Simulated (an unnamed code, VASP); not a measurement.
# ZrSe2: VASP beside the unnamed code

Wanted: the spread between two codes on one cell, functional and k mesh. The cell is taken from a series of VASP runs on this material, whose earlier steps may have relaxed, scaled or displaced it; both programs get it as it stands. Other levels of theory on this material are compared in a session of their own.

Method: plane waves, with VASP 6.6.1 beside it; single point at PBE, in the unnamed code.

**1. Starting point**

The structure is trigonal, space group P-3m1 (No. 164). The conventional cell has a = 3.798 Å, b = 3.798 Å, c = 6.192 Å, α = 90.00°, β = 90.00°, γ = 120.00°. Nearest to Zr lie 6 Se at 2.70 Å. Se has 3 Zr at 2.70 Å nearest. Farther neighbours and most contacts between anions are not listed.

Coordinates:

```
Zr Se
1.0
     3.79800    0.00000    0.00000
    -1.89900    3.28916    0.00000
     0.00000    0.00000    6.19200
Zr Se
1 2
Direct
  0.00000 0.00000 0.00000
  0.33333 0.66667 0.25470
  0.66667 0.33333 0.74530
```

**2. VASP: single point, PBE**

With cell and atoms fixed, the geometry can't cause a difference; cores, projectors, grids and the points listed under the comparison can.

Lines of VASP's logs that name or quote its potential files are left out.

Contents of INCAR:

```
SYSTEM = ZrSe2
PREC = Accurate
ENCUT = 400
EDIFF = 1E-08
NELM = 100
ISMEAR = 0
SIGMA = 0.02
LREAL = .FALSE.
ALGO = Normal
GGA = PE
NBANDS = 18
LASPH = .TRUE.
LORBIT = 11
LWAVE = .FALSE.
LCHARG = .FALSE.
KPAR = 4
```

Contents of POSCAR:

```
ZrSe2
1.0
    3.7980000000      0.0000000000      0.0000000000
   -1.8990000000      3.2891640000      0.0000000000
    0.0000000000      0.0000000000      6.1920000000
Zr Se
1 2
Direct
    0.0000000000      0.0000000000      0.0000000000
    0.3333330000      0.6666670000      0.2546983659
    0.6666670000      0.3333330000      0.7453016341
```

Contents of KPOINTS:

```
Automatic mesh
0
Gamma
8 8 6
0 0 0
```

Contents of KPOINTS_OPT:

```
points round the band edges
26
Reciprocal
  0.0144927500   0.0144927500   0.0000000000 1
  0.5000000000  -0.0000000000   0.5000000000 1
  0.0096569862   0.0169106319   0.0000000000 1
  0.0193285138   0.0120748681   0.0000000000 1
  0.0144927500   0.0103048563   0.0000000000 1
  0.0144927500   0.0186806437   0.0000000000 1
  0.0144927500   0.0144927500  -0.0078838993 1
  0.0144927500   0.0144927500   0.0078838993 1
 -0.0036413642   0.0235598071   0.0000000000 1
  0.0326268642   0.0054256929   0.0000000000 1
  0.0144927500  -0.0012118513   0.0000000000 1
  0.0144927500   0.0301973513   0.0000000000 1
  0.0144927500   0.0144927500  -0.0295646222 1
  0.0144927500   0.0144927500   0.0295646222 1
  0.4951642362   0.0024178819   0.5000000000 1
  0.5048357638  -0.0024178819   0.5000000000 1
  0.5000000000  -0.0041878937   0.5000000000 1
  0.5000000000   0.0041878937   0.5000000000 1
  0.5000000000   0.0000000000   0.4921161007 1
  0.5000000000   0.0000000000   0.5078838993 1
  0.4818658858   0.0090670571   0.5000000000 1
  0.5181341142  -0.0090670571   0.5000000000 1
  0.5000000000  -0.0157046013   0.5000000000 1
  0.5000000000   0.0157046013   0.5000000000 1
  0.5000000000   0.0000000000   0.4704353778 1
  0.5000000000   0.0000000000   0.5295646222 1
```

The projector-augmented-wave data sets are Zr_sv and Se (PBE family, release 64).

Command:

```sh
mpirun -np 4 vasp_std
```

Numbers of over 12 decimals in the logs are rounded to 6 here.

The log of the run:

```text
[banner, memory and clock lines left out]
running    4 mpi-ranks, on    1 nodes
 distrk:  each k-point on    1 cores,    4 groups
 distr:  one band on    1 cores,    1 groups

 POSCAR found type information on POSCAR ZrSe
 POSCAR found :  2 types and       3 ions
 LDA part: xc-table for (Slater+PW92), standard interpolation
 POSCAR, INCAR and KPOINTS ok, starting setup
 FFT: planning ... GRIDC
 FFT: planning ... GRID_SOFT
 FFT: planning ... GRID
 WAVECAR not read
 entering main loop
       N       E                     dE             d eps       ncg     rms          rms(c)
DAV:   1     0.142202559899E+03    0.14220E+03   -0.10167E+04  1808   0.991E+02
DAV:   2    -0.131243982902E+02   -0.15533E+03   -0.15227E+03  2352   0.252E+02
DAV:   3    -0.210466526334E+02   -0.79223E+01   -0.78921E+01  2924   0.521E+01
DAV:   4    -0.212164598866E+02   -0.16981E+00   -0.16963E+00  2496   0.671E+00
DAV:   5    -0.212207281596E+02   -0.42683E-02   -0.42671E-02  2726   0.833E-01    0.128E+01
DAV:   6    -0.196299096963E+02    0.15908E+01   -0.57670E+00  2040   0.129E+01    0.513E+00
DAV:   7    -0.195740439865E+02    0.55866E-01   -0.42920E-01  2252   0.363E+00    0.259E+00
DAV:   8    -0.195718690016E+02    0.21750E-02   -0.93657E-02  2340   0.181E+00    0.471E-01
DAV:   9    -0.195729260655E+02   -0.10571E-02   -0.10350E-02  2142   0.705E-01    0.244E-01
DAV:  10    -0.195732305407E+02   -0.30448E-03   -0.88812E-04  2616   0.231E-01    0.913E-02
DAV:  11    -0.195732122282E+02    0.18313E-04   -0.36204E-05  2228   0.381E-02    0.257E-02
DAV:  12    -0.195732228421E+02   -0.10614E-04   -0.24666E-05  2006   0.299E-02    0.886E-03
DAV:  13    -0.195732240052E+02   -0.11631E-05   -0.15639E-06  2422   0.714E-03    0.269E-03
DAV:  14    -0.195732240774E+02   -0.72205E-07   -0.57088E-07  2046   0.391E-03    0.591E-04
DAV:  15    -0.195732240613E+02    0.16134E-07   -0.33109E-08  2424   0.109E-03    0.432E-04
DAV:  16    -0.195732240955E+02   -0.34233E-07   -0.21944E-09  1204   0.303E-04    0.110E-04
DAV:  17    -0.195732241003E+02   -0.47212E-08   -0.57202E-10  1174   0.146E-04
   1 F= -.19573224E+02 E0= -.19573224E+02  d E =-.251969E-22
 Start KPOINTS_OPT (optional k-point list driver)
k-point batch [1-26\26]
       N       E                     dE             ncg
DAV:   1    -0.114490963753E+04   -0.11354E+05      952
DAV:   2    -0.517288677428E+04   -0.40280E+04     1234
DAV:   3    -0.539695805888E+04   -0.22407E+03     1516
DAV:   4    -0.540181057055E+04   -0.48525E+01     1292
DAV:   5    -0.540190332565E+04   -0.92755E-01     1418
DAV:   6    -0.540190411412E+04   -0.78847E-03     1344
DAV:   7    -0.540190412433E+04   -0.10210E-04     1378
DAV:   8    -0.540190412440E+04   -0.71888E-07     1300
DAV:   9    -0.540190412440E+04   -0.19045E-08      968
```

From OUTCAR (step 2):

```text
ion  position               nearest neighbor table
   1  0.000  0.000  0.000-   2 2.70   3 2.70   2 2.70   3 2.70   3 2.70   2 2.70
   2  0.333  0.667  0.255-   1 2.70   1 2.70   1 2.70
   3  0.667  0.333  0.745-   1 2.70   1 2.70   1 2.70

  LATTYP: Found a hexagonal cell.
 ALAT       =     3.7980000000
 C/A-ratio  =     1.6303317536

 Subroutine GETGRP returns: Found 12 space group operations
 (whereof 12 operations were pure point group operations)

The static configuration has the point symmetry D_3d.

 Found     50 irreducible k-points:

   k-points           NKPTS =     50   k-points in BZ     NKDIM =     50   number of bands    NBANDS=     18

   dimension x,y,z NGX =    28 NGY =   28 NGZ =   40
   dimension x,y,z NGXF=    56 NGYF=   56 NGZF=   80

   ENCUT  =  400.0 eV  29.40 Ry    5.42 a.u.   6.19  6.19 10.10*2*pi/ulx,y,z

   NELECT =      24.0000    total number of electrons

 k-points in reciprocal lattice and weights: Automatic mesh
   0.00000000  0.00000000  0.00000000       0.003
   0.12500000 -0.00000000  0.00000000       0.016
   0.25000000 -0.00000000  0.00000000       0.016
   0.37500000 -0.00000000  0.00000000       0.016
   0.50000000 -0.00000000  0.00000000       0.008
   0.12500000  0.12500000  0.00000000       0.016
   0.25000000  0.12500000  0.00000000       0.031
   0.37500000  0.12500000  0.00000000       0.031
   0.25000000  0.25000000  0.00000000       0.016
[...]
0.25000000  0.25000000  0.50000000       0.016
   0.37500000  0.25000000  0.50000000       0.016

 average (electrostatic) potential at core
       1 -80.2336       2 -53.3713       3 -53.3713

 E-fermi :   4.4107

 k-point     1 :       0.0000    0.0000    0.0000
  band No.  band energies     occupation
    ...
      8       1.6341      2.00000
      9       1.6341      2.00000
     10       4.2290      2.00000
     11       4.2290      2.00000
     12       4.2817      2.00000
     13       5.3220      0.00000
     14       5.3220      0.00000
     15       5.7542      0.00000
     16       8.4503      0.00000
     17       8.4503      0.00000
    ...

 k-point     2 :       0.1250   -0.0000    0.0000
  band No.  band energies     occupation
    ...
      8       1.4288      2.00000
      9       1.7093      2.00000
     10       3.1151      2.00000
     11       3.7445      2.00000
     12       4.2061      2.00000
     13       5.3573      0.00000
     14       5.8152      0.00000
     15       6.0152      0.00000
     16       8.0967      0.00000
     17       8.4315      0.00000
    ...

 k-point     3 :       0.2500   -0.0000    0.0000
  band No.  band energies     occupation
    ...
      8       1.1188      2.00000
      9       1.5674      2.00000
     10       1.8441      2.00000
     11       3.1801      2.00000
     12       3.5788      2.00000
     13       5.0935      0.00000
     14       6.3524      0.00000
     15       6.5030      0.00000
     16       8.4552      0.00000
     17       8.6324      0.00000
    ...

  Total        0.1604457      0.1604456      0.6739713      0.0000000      0.0000000      0.0000000
  in kB        3.3232820      3.3232810     13.9598433      0.0000000      0.0000000      0.0000000
  external PRESSURE =       6.8688021 kB  Pullay stress =       0.0000000 kB

  energy-cutoff  :      400.00
  volume of cell :       77.35
      direct lattice vectors                 reciprocal lattice vectors
     3.798000000  0.000000000  0.000000000     0.263296472  0.152014311  0.000000000
    -1.899000000  3.289164000  0.000000000     0.000000000  0.304028622  0.000000000
     0.000000000  0.000000000  6.192000000     0.000000000  0.000000000  0.161498708

 POSITION                                       TOTAL-FORCE (eV/Angst)
 -----------------------------------------------------------------------------------
      0.00000      0.00000      0.00000        -0.000000      0.000000     -0.000000
     -0.00000      2.19278      1.57709         0.000000     -0.000000      0.002448
      1.89900      1.09639      4.61491         0.000000      0.000000     -0.002448
 -----------------------------------------------------------------------------------
    total drift:                               -0.000000      0.000000      0.000000

  FREE ENERGIE OF THE ION-ELECTRON SYSTEM (eV)
  ---------------------------------------------------
  free  energy   TOTEN  =       -19.5732241003 eV

  energy  without entropy=      -19.5732241003  energy(sigma->0) =      -19.57322410

 total charge
# of ion       s       p       d       tot
------------------------------------------
    1        2.167   6.006   1.450   9.623
    2        1.463   2.396   0.027   3.886
    3        1.463   2.396   0.027   3.886
--------------------------------------------------
tot          5.092  10.799   1.505  17.396

[... 3 further parts left out ...]
```

The run ends at a pressure of 0.69 GPa, with forces up to 0.0024 eV/Å.

**3. The unnamed code: single point, PBE**

The unnamed code runs on its default PAW (the set named soft_2) files.

The same cell, functional, mesh and smearing now go to the unnamed code, which takes its cutoff from its data sets.

Contents of input.yaml:

```yaml
crystal:
  lattice:
    - [3.798, 0.0, 0.0]
    - [-1.899, 3.289164, 0.0]
    - [0.0, 0.0, 6.192]
  atoms:
    - { symbol: Zr, position: [0.0, 0.0, 0.0] }
    - { symbol: Se, position: [0.333333, 0.666667, 0.2546983659] }
    - { symbol: Se, position: [0.666667, 0.333333, 0.7453016341] }
hamiltonian:
  xc: pbe
  pseudopotentials: { kind: paw }
kpoints:
  mp_grid: { grid: [8, 8, 6] }
scf:
  occupations: { method: gaussian, width: 0.02 }
  n_extra_bands: 4
output:
  forces: true
  stress: true
  eigenvalues: true
  write_density: true
  write_potential: true
  elf: true
  volumetric_format: npy
```

Command:

```sh
dft run input.yaml --threads 2 --pin off --max-ram 4608MiB --backend cpu --events-out ev --progress --plain --runs-dir out
```

The log of the run:

```text
Warning: the atoms were moved onto the symmetric positions of the space group found under crystal.symmetry.tolerance 1.0e-5 (fractional; no operation is sought that the atoms, as they stand in a round, miss by more than twice it, and no atom is moved by as much as it), and the run uses the moved positions. Before a round's move an operation carried an atom to 3.80e-6 Å from where it should land, the largest such dist [...]
scf.n_extra_bands = 4 over 22 filled bands (N_el = 44.0): the run solves 26 bands
Engine: dft, x86_64-unknown-linux-gnu
Pseudopotentials: kind: paw
Pseudopotential: Zr, paw, valence charge 12, recommended cutoff 420 eV (normal), Zr.paw
Pseudopotential: Se, paw, valence charge 16, recommended cutoff 420 eV (normal), Se.paw
Functional definition: PBE
  parameter kappa = 0.804
  parameter beta = 0.066725
  exchange = pbe_x(kappa = kappa, mu = beta*pi^2/3)
  correlation = pbe_c(beta = beta)
Crystal: 3 atoms, lattice volume = 77.352 Å³
Basis set: ecut = 420 eV, 1521 PW (Γ), exchange–correlation on 54×54×90 points (8 copies of the dense FFT grid, shifted against one another)
Bands: 26, of which v1, the nominal top of the filled ones, is band 22 counted from 1 (21 counted from 0)
Symmetry: 12 space group operations
Space group: P-3m1 (ITA 164), of the structure as read, at distance tolerance 4.3e-5 Å
k-points: 50 of 384
Non-local potential: Zr, projectors of the file, l = 0: 3, l = 1: 2, l = 2: 2, l = 3: 2
Non-local potential: Se, projectors of the file, l = 0: 2, l = 1: 2, l = 2: 3, l = 3: 1
PAW form: soft (Blöchl's): semilocal exchange-correlation on the pseudo side does not see the compensation charge
PAW one-centre angular grid: Zr, 590 points (default); XC on 64 Gauss nodes
PAW one-centre angular grid: Se, 590 points (default); XC on 64 Gauss nodes
Initial density: superposition of atomic densities (neutral atoms: chi_scale 0, normalization atom), corrected by the library's trained network
Initial wavefunctions: pseudopotential atomic-orbital guess
Functional: x = pbe(κ = 0.804, μ = 0.219515), c = pbe(β = 0.066725)
SCF iter   1: F=—  HF=-15126.045146 eV  |F-HF|=—  |Δ(HF+E_count)|=         —  Δρ=1.13e-3  dr2=7.75e-4  ethr=1.77e-3  ⟨swp⟩=6.1  Hψ=4918  notcnv=0
preconditioner: auto → Resta (q_TF=auto, 2.483 Å⁻¹)  ε∞=6.2  [insulator: Δε(μ)=0.309 eV  Ē_g=7.393 eV  σ=0.020 eV  W_gap=1.00  n_scr=22 (ndim 8)  ℏωp=16.9 eV  f_vac=0.059  D(μ)=0.00/eV (n_scr^D=0)  ε∞_Penn≈6.2]
SCF iter   2: F=—  HF=-15126.045414 eV  |F-HF|=—  |Δ(HF+E_count)|=   2.67e-4  Δρ=6.32e-4  dr2=2.01e-4  ethr=1.76e-6  ⟨swp⟩=2.1  Hψ=2982  notcnv=0
SCF iter   3: F=—  HF=-15126.045555 eV  |F-HF|=—  |Δ(HF+E_count)|=   1.41e-4  Δρ=2.42e-4  dr2=4.90e-5  ethr=4.57e-7  ⟨swp⟩=2.0  Hψ=2350  notcnv=0
SCF iter   4: F=—  HF=-15126.045577 eV  |F-HF|=—  |Δ(HF+E_count)|=   2.23e-5  Δρ=7.29e-5  dr2=5.65e-6  ethr=1.11e-7  ⟨swp⟩=2.0  Hψ=1700  notcnv=0
SCF iter   5: F=—  HF=-15126.045580 eV  |F-HF|=—  |Δ(HF+E_count)|=   3.02e-6  Δρ=1.82e-5  dr2=3.74e-7  ethr=1.28e-8  ⟨swp⟩=3.0  Hψ=2212  notcnv=0
SCF iter   6: F=-15126.045581 eV  HF=-15126.045581 eV  |F-HF|=2.73e-8  |Δ(HF+E_count)|=   3.22e-7  Δρ=5.58e-6  dr2=2.50e-8  ethr=2.27e-10  ⟨swp⟩=8.2  Hψ=7727  notcnv=0
SCF 1 converged in 6 iterations: F = -15126.045581 eV  dr2 = 2.50e-8
  greatest PAW one-centre occupation: 1.000 electrons in one spin orbital (limit 2), on the Se atom at site 2 (counted from 0), in its partial waves of l = 2
SCF converged after 6 iterations
Free energy (F): -15126.045581 eV
Harris-Foulkes:  -15126.045581 eV  (|F-HF|=2.73e-8)
Internal energy: -15126.045581 eV  (E = F + TS)
E sigma→0 (E₀):  -15126.045581 eV
Fermi energy:    8.891330 eV
--- Per-component energies (eV) ---
  E_band       = -897.114011
  E_kinetic    = 569.626394
  E_local      = -5842.289998  (includes V_loc(G=0)·N_el)
  E_nonlocal   = -1114.013866
  E_hartree    = 2759.183137
  E_xc         = -370.980899
  E_vxc        = -388.377626  (∫ρ·V_xc dr)
  E_paw        = -6775.322621  (= ΣΔE_a)
  E_vpaw       = 359.570795  (= ΣTr[D̂ρ^β])
  E_aug_tail   = -0.001164  (compensation charges beyond the density's cutoff)
  E_ewald      = -4352.246563
  E_smearing   = -0.000000  (= −TS)
  E_closure    = -0.000000  (closes the sum)
  Σ components = -15126.045581   (vs F -15126.045581, Δ=0.00e0)
--- Forces (eV/Å), atoms counted from 1 ---
  atom   1  Zr     0.00000000    -0.00000000     0.00000000
  atom   2  Se    -0.00000000    -0.00000000    -0.01536585
  atom   3  Se     0.00000000     0.00000000     0.01536585
  max |Σ_I F_I| component: 4.63e-18 eV/Å
--- Stress (GPa, compression-positive) ---
        0.300703       0.000000      -0.000000
        0.000000       0.300703      -0.000000
       -0.000000       0.000000       1.359208
  P = ⅓ Tr σ = 0.6535 GPa (6.535 kbar)
--- Band table (eV; the first three rows and the last of 50) ---
  k-point 0: bands = [... 18 lower, 6.0991, 8.6910, 8.6910, 8.7424, 9.7864, 9.7864, 10.2167, 12.9108]
  k-point 1: bands = [... 18 lower, 6.1120, 8.1853, 8.6437, 8.6437, 9.7795, 9.7795, 10.4071, 13.0102]
  k-point 2: bands = [... 18 lower, 6.1388, 7.2071, 8.5515, 8.5515, 9.7652, 9.7652, 10.5678, 13.2167]
  k-point 49: bands = [... 18 lower, 5.7934, 6.2283, 6.6391, 6.9876, 10.2090, 11.0020, 11.0577, 13.1159]
```

Wall time 2.4 s (2 threads of AMD EPYC 7B13 (Zen 3), shared host); peak memory 0.47 GiB.

The run ends at a pressure of 0.65 GPa, with forces up to 0.015 eV/Å.

**4. Differences**

Known differences besides the potentials themselves: the data sets hold 44 valence electrons in the unnamed code (default PAW (the set named soft_2) files) and 24 in VASP; the cutoff is 420 eV in the unnamed code and 400 eV in VASP. Total energies have different zeros and are not compared.

Compared:

| quantity | unnamed code | VASP | difference |
| --- | --- | --- | --- |
| pressure (GPa) | 0.65 | 0.69 | -0.03 |
| gap on the k mesh (eV) | 0.299 | 0.296 | +0.003 |

At this near-relaxed geometry the largest component of a force difference is 18 meV/Å. A gap on the mesh is an upper bound, since the band edges may lie between its points. The unnamed code's pressure holds a Pulay correction of 0.02 GPa; VASP's holds none.

**5. Outcome**

```json
{"difference in gap on the k mesh (single point, PBE)": "0.0034 eV", "r.m.s. force difference (single point, PBE)": "8.4 meV/Å"}
```

In words: The r.m.s. force difference is 8.4 meV/Å (single point, PBE), within the 12 meV/Å picked in this series as the mark of a large difference. 4 further runs of this series are not shown here. Such differences can come from data sets, numerical settings and the points named under the comparisons, not from the functional's error against experiment.

[Lines on the potential files, build, host, timing and source positions are cut from VASP's logs without a mark.]

[Logs are printed without paths, hosts, clocks, repeated set-up lines and the standing remarks that a program may print on its own settings, such as how far it seeks lower states.]

[Hosts, paths, dates, database ids (printed as entryN), source tags and the programs' standing remarks are cut or masked in the printed files.]
